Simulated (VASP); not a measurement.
# MgB2 (P6/mmm) in VASP: notebook, part 2 of 2

VASP 6.6.1. Earlier steps stand in the parts before.

### 3 Single point, PBE (biaxial strain in the a-b plane: +1.5 %)

File INCAR:

```
SYSTEM = MgB2
PREC = Accurate ; ENCUT = 600
EDIFF = 1E-6 ; ISMEAR = 0
SIGMA = 0.1 ; LREAL = .False.
LASPH = .True. ; NELM = 120
ALGO = Normal ; ISIF = 2
LWAVE = .False. ; LCHARG = .False.
GGA = PE ; NBANDS = 15
GGA_COMPAT = .False.
```

File KPOINTS:

```
Automatic mesh
0
Gamma
  15 15 12
  0 0 0
```

File POSCAR:

```
MgB2
1.0
    3.1188583598      0.0000000000      0.0000000000
   -1.5594291799      2.7010105704      0.0000000000
    0.0000000000      0.0000000000      3.5000435871
Mg B
1 2
Direct
    0.0000000000      0.0000000000      0.0000000000
    0.6666666667      0.3333333333      0.5000000000
    0.3333333333      0.6666666667      0.5000000000
```

Potentials or basis: VASP PAW PBE potentials, release 64 (Mg_sv, B).

Launch:

```console
$ cat potpaw_PBE.64/Mg_sv/POTCAR potpaw_PBE.64/B/POTCAR > POTCAR
$ mpirun -np 1 vasp_std > vasp.out
```

OUTCAR:

```text
SYSTEM = MgB2
   PREC = Accurate
   ENCUT = 600
   EDIFF = 1E-6
   ISMEAR = 0
   LREAL = .False.
   LASPH = .True.
   NELM = 120
   ISIF = 2
   GGA = PE

 ion  position               nearest neighbor table
   1  0.000  0.000  0.000-
   2  0.667  0.333  0.500-   3 1.80   3 1.80   3 1.80
   3  0.333  0.667  0.500-   2 1.80   2 1.80   2 1.80

  LATTYP: Found a hexagonal cell.
 ALAT       =     3.1188583598
 C/A-ratio  =     1.1222194737

  Lattice vectors:

 A1 = (   3.1188583598,   0.0000000000,   0.0000000000)
 A2 = (  -1.5594291799,   2.7010105704,   0.0000000000)
 A3 = (   0.0000000000,   0.0000000000,   3.5000435871)

Analysis of symmetry for initial positions (statically):
=====================================================================
 Subroutine PRICEL returns:
 Original cell was already a primitive cell.

 Routine SETGRP: Setting up the symmetry group for a
 hexagonal supercell.

 Subroutine GETGRP returns: Found 24 space group operations
 (whereof 24 operations were pure point group operations)
 out of a pool of 24 trial point group operations.

The static configuration has the point symmetry D_6h.

Analysis of symmetry for dynamics (positions and initial velocities):
=====================================================================
 Subroutine PRICEL returns:
 Original cell was already a primitive cell.

 Routine SETGRP: Setting up the symmetry group for a
 hexagonal supercell.

 Subroutine GETGRP returns: Found 24 space group operations
 (whereof 24 operations were pure point group operations)
 out of a pool of 24 trial point group operations.

The dynamic configuration has the point symmetry D_6h.

 Subroutine INISYM returns: Found 24 space group operations
 (whereof 24 operations are pure point group operations),
 and found     1 'primitive' translations

----------------------------------------------------------------------------------------

                                     Primitive cell

  volume of cell :      29.4846

  direct lattice vectors                    reciprocal lattice vectors
     3.118858360  0.000000000  0.000000000     0.320630142  0.185115899  0.000000000
    -1.559429180  2.701010570  0.000000000     0.000000000  0.370231798  0.000000000
     0.000000000  0.000000000  3.500043587     0.000000000  0.000000000  0.285710728

  length of vectors
     3.118858360  3.118858360  3.500043587     0.370231798  0.370231798  0.285710728

  position of ions in fractional coordinates (direct lattice)
     0.000000000  0.000000000  0.000000000
     0.666666667  0.333333333  0.500000000
     0.333333333  0.666666667  0.500000000

  ion indices of the primitive-cell ions
   primitive index   ion index
                 1           1
                 2           2
                 3           3

----------------------------------------------------------------------------------------

 KPOINTS: Automatic mesh

Automatic generation of k-mesh.
 Grid dimensions read from file:
 generate k-points for:   15   15   12

 Generating k-lattice:

  Cartesian coordinates                     Fractional coordinates (reciprocal lattice)
     0.021375343  0.012341060  0.000000000     0.066666667  0.000000000  0.000000000
     0.000000000  0.024682120  0.000000000     0.000000000  0.066666667  0.000000000
     0.000000000  0.000000000  0.023809227     0.000000000  0.000000000  0.083333333

  Length of vectors
     0.024682120  0.024682120  0.023809227

  Shift w.r.t. Gamma in fractional coordinates (k-lattice)
     0.000000000  0.000000000  0.000000000

 Subroutine IBZKPT returns following result:
 ===========================================

 Found    189 irreducible k-points:

 Following reciprocal coordinates:
            Coordinates               Weight
  0.000000  0.000000  0.000000      1.000000
  0.066667 -0.000000  0.000000      6.000000
  0.133333 -0.000000  0.000000      6.000000
  0.200000  0.000000  0.000000      6.000000
  0.266667 -0.000000  0.000000      6.000000
  0.333333 -0.000000  0.000000      6.000000
[... 16 lines left out ...]
  0.333333  0.200000  0.000000     12.000000
  0.400000  0.200000  0.000000      6.000000
 [... further k-points ...]
   k-points           NKPTS =    189   k-points in BZ     NKDIM =    189   number of bands    NBANDS=     15
   number of dos      NEDOS =    301   number of ions     NIONS =      3
   total plane-waves  NPLWV =  21952
   dimension x,y,z NGX =    28 NGY =   28 NGZ =   28
   dimension x,y,z NGXF=    56 NGYF=   56 NGZF=   56
   ions per type =               1   2
   NGX,Y,Z   is equivalent  to a cutoff of  14.92, 14.92, 13.30 a.u.
   NGXF,Y,Z  is equivalent  to a cutoff of  29.85, 29.85, 26.60 a.u.
 SYSTEM =  MgB2
   PREC   = accura    normal or accurate (medium, high low for compatibility)
   ISTART =      0    job   : 0-new  1-cont  2-samecut
   ICHARG =      2    charge: 1-file 2-atom 10-const
   ISPIN  =      1    spin polarized calculation?
   LNONCOLLINEAR =      F non collinear calculations
   LSORBIT =      F    spin-orbit coupling
   LASPH  =      T    aspherical Exc in radial PAW
   ENCUT  =  600.0 eV  44.10 Ry    6.64 a.u.   6.23  6.23  6.99*2*pi/ulx,y,z
   NELM   =    120;   NELMIN=  2; NELMDL= -5     # of ELM steps
   EDIFF  = 0.1E-05   stopping-criterion for ELM
   LREAL  =      F    real-space projection
   EDIFFG = 0.1E-04   stopping-criterion for IOM
   NSW    =      0    number of steps for IOM
   IBRION =     -1    ionic relax: 0-MD 1-quasi-New 2-CG
   NFREE  =      0    steps in history (QN), initial steepest desc. (CG)
   ISIF   =      2    stress and relaxation
   ISYM   =      2    0-nonsym 1-usesym 2-fastsym
   POTIM  = 0.5000    time-step for ionic-motion
   TEBEG  =    0.0;   TEEND  =   0.0 temperature during run
   PSTRESS=    0.0 pullay stress
   NELECT =      16.0000    total number of electrons
   NUPDOWN=      -1.0000    fix difference up-down
   EMIN   =  10.00;   EMAX   =-10.00  energy-range for DOS
   EFERMI =   0.00;   METHOD = LEGACY
   ISMEAR =     0;   SIGMA  =   0.10  broadening in eV -4-tet -1-fermi 0-gaus
   EFERMI_NEDOS =   21; number of points for ismear=-14 and -15
   IALGO  =     38    algorithm
   IMIX   =      4    mixing-type and parameters
     AMIX     =   0.40;   BMIX     =  1.00
     AMIX_MAG =   1.60;   BMIX_MAG =  1.00
  volume/ion in A,a.u.               =       9.83        66.32
  Fermi-wavevector in a.u.,A,eV,Ry     =   1.335313  2.523375 24.260010  1.783060
  Thomas-Fermi vector in A             =   2.464027
   LORBIT       =      0    0 simple, 1 ext, 2 COOP (PROOUT), +10 PAW based schemes
   GGA     = PE    functional components
   LHFCALC =     F    Hartree Fock is set to
   AEXX    =    0.0000 exact exchange contribution
   IVDW    =     0    specifies the selected vdW correction
   LEPSILON=     F    determine dielectric tensor
   LRPA    =     F    only Hartree local field effects (RPA)
 non-spin polarized calculation
 Gauss-broadening in eV      SIGMA  =   0.10
  energy-cutoff  :      600.00
  volume of cell :       29.48
 maximum number of plane-waves:       998
 NGX is ok and might be reduce to    28
   NGX = 13   NGY = 13   NGZ = 13

 number of electron      16.0000001 magnetization

 Free energy of the ion-electron system (eV)
  ---------------------------------------------------
  ext. energy  EPLUGINS =         0.00000000
  ---------------------------------------------------
  free energy    TOTEN  =       -15.31244203 eV

  energy without entropy =      -15.30828256  energy(sigma->0) =      -15.31036230

 E-fermi :   4.9790     XC(G=0): -11.0566

 val. band max:        4.9758195326   @ k =   0.4667   0.0667   0.0833
 cond. band min:       4.9939433467   @ k =   0.1333  -0.0000   0.5000
 fundamental gap:      0.0181238141
 Fermi energy:         4.9790388022

 k-point     1 :       0.0000    0.0000    0.0000
  band No.  band energies     occupation
      1     -70.1547      2.00000
      2     -36.9138      2.00000
      3     -36.9138      2.00000
      4     -36.9025      2.00000
      5      -7.3200      2.00000
      6       2.2664      2.00000
      7       5.2458      0.00016
      8       5.2458      0.00016
      9       6.8981      0.00000
     10      11.0372      0.00000
     11      11.0372      0.00000
     12      12.6070      0.00000
     13      14.6725      0.00000
     14      17.2755      0.00000
[... 401 lines left out ...]
      2     -36.9443      2.00000
      3     -36.9297      2.00000
      4     -36.8968      2.00000
      5      -3.0792      2.00000
      6      -2.3708      2.00000
      7       0.5659      2.00000
      8       5.8674      0.00000
      9       7.7655      0.00000
     10      10.7690      0.00000
     11      10.9058      0.00000
     12      12.9315      0.00000
     13      14.5846      0.00000
     14      16.6961      0.00000
     15      18.1959      0.00000

 [... further k-points ...]
[... 5 lines left out ...]
  --------------------------------------------------------------------------------------
  -------------------------------------------------------------------------------------
  Total       -1.1657843     -1.1657843      0.1203607      0.0000000      0.0000000      0.0000000
  in kB      -63.3480715    -63.3480715      6.5403328      0.0000000      0.0000000      0.0000000
  external PRESSURE =     -40.0519367 kB  Pullay stress =       0.0000000 kB

 VOLUME and BASIS-vectors are now :
 -----------------------------------------------------------------------------
  energy-cutoff  :      600.00
  volume of cell :       29.48
      direct lattice vectors                 reciprocal lattice vectors
     3.118858360  0.000000000  0.000000000     0.320630142  0.185115899  0.000000000
    -1.559429180  2.701010570  0.000000000     0.000000000  0.370231798  0.000000000
     0.000000000  0.000000000  3.500043587     0.000000000  0.000000000  0.285710728

 POSITION                                       TOTAL-FORCE (eV/Angst)
 -----------------------------------------------------------------------------------
      0.00000      0.00000      0.00000        -0.000000     -0.000000      0.000000
      1.55943      0.90034      1.75002         0.000000      0.000000     -0.000000
     -0.00000      1.80067      1.75002         0.000000      0.000000      0.000000
 -----------------------------------------------------------------------------------
    total drift:                               -0.000000      0.000000      0.000000

  FREE ENERGIE OF THE ION-ELECTRON SYSTEM (eV)
  ---------------------------------------------------
  free  energy   TOTEN  =       -15.3124420270 eV

  energy  without entropy=      -15.3082825648  energy(sigma->0) =      -15.31036230
```

OSZICAR:

```text
N       E                     dE             d eps       ncg     rms          rms(c)
DAV:   1     0.101838835904E+03    0.10184E+03   -0.10120E+04  5678   0.127E+03
DAV:   2    -0.133494893391E+02   -0.11519E+03   -0.11052E+03  7105   0.327E+02
DAV:   3    -0.168574567353E+02   -0.35080E+01   -0.34830E+01  8170   0.564E+01
DAV:   4    -0.169034494821E+02   -0.45993E-01   -0.45988E-01  6322   0.602E+00
DAV:   5    -0.169044025000E+02   -0.95302E-03   -0.95300E-03  7950   0.719E-01    0.670E+00
DAV:   6    -0.155675037268E+02    0.13369E+01   -0.80010E-01  6888   0.662E+00    0.316E+00
DAV:   7    -0.153173428414E+02    0.25016E+00   -0.50665E-01  7343   0.442E+00    0.753E-01
DAV:   8    -0.153172763047E+02    0.66537E-04   -0.59996E-02  6587   0.218E+00    0.408E-01
DAV:   9    -0.153124699521E+02    0.48064E-02   -0.48597E-03  6783   0.566E-01    0.543E-02
DAV:  10    -0.153124340959E+02    0.35856E-04   -0.80187E-04  7567   0.234E-01    0.384E-02
DAV:  11    -0.153124449326E+02   -0.10837E-04   -0.35914E-05  6622   0.506E-02    0.169E-02
DAV:  12    -0.153124422889E+02    0.26437E-05   -0.91040E-06  6972   0.246E-02    0.557E-03
DAV:  13    -0.153124420270E+02    0.26192E-06   -0.50222E-07  4341   0.761E-03
   1 F= -.15312442E+02 E0= -.15310362E+02  d E =-.415946E-02
```

It took 38 s on 1 thread of Intel Xeon 6975P-C (Granite Rapids), shared host; peak memory 0.22 GiB.

What came out:

* Free energy: -15.3124 eV
* Pressure: -4.0 GPa
* Band gap on the k mesh: zero (band 8 reaches 6.85 eV, above the bottom of band 9 at 2.98 eV)

Caveat: the cell differs from its parent crystal (biaxial strain in the a-b plane: +1.5 %); the cutoff is under 1.25 times the usual one of these potentials, so pressure, stress and relaxed cells hold a basis-set (Pulay) error.

The «fundamental gap» in VASP's log is the distance between the sampled levels on either side of the Fermi energy, which even a metal has on a finite mesh.

A second look at the settings:

There is a fault in the input of one of the VASP runs behind these results (MgB2, PBE, 15×15×12 mesh, Mg_sv). ENCUT = 600 eV leaves little margin over the default cutoff (ENMAX) of the Mg_sv potential. An incomplete basis shows most in the stress, where it acts as a false pressure (Pulay stress), and so also in a relaxed cell. The usual choice for stresses is about 1.3 times the largest ENMAX.

So the calculation was run again with this line in the INCAR, all else as before:

```
ENCUT = 650
```

|  | first run | second run |
| --- | --- | --- |
| pressure (GPa) | -4.01 | -4.18 |

Here the values hardly move, which could only be known by checking.

Both runs used VASP 6.6.1, the later one in a build with local bug fixes that don't change this comparison. The second took 56 s on one core of an Intel Xeon 6975P-C, on a shared host.
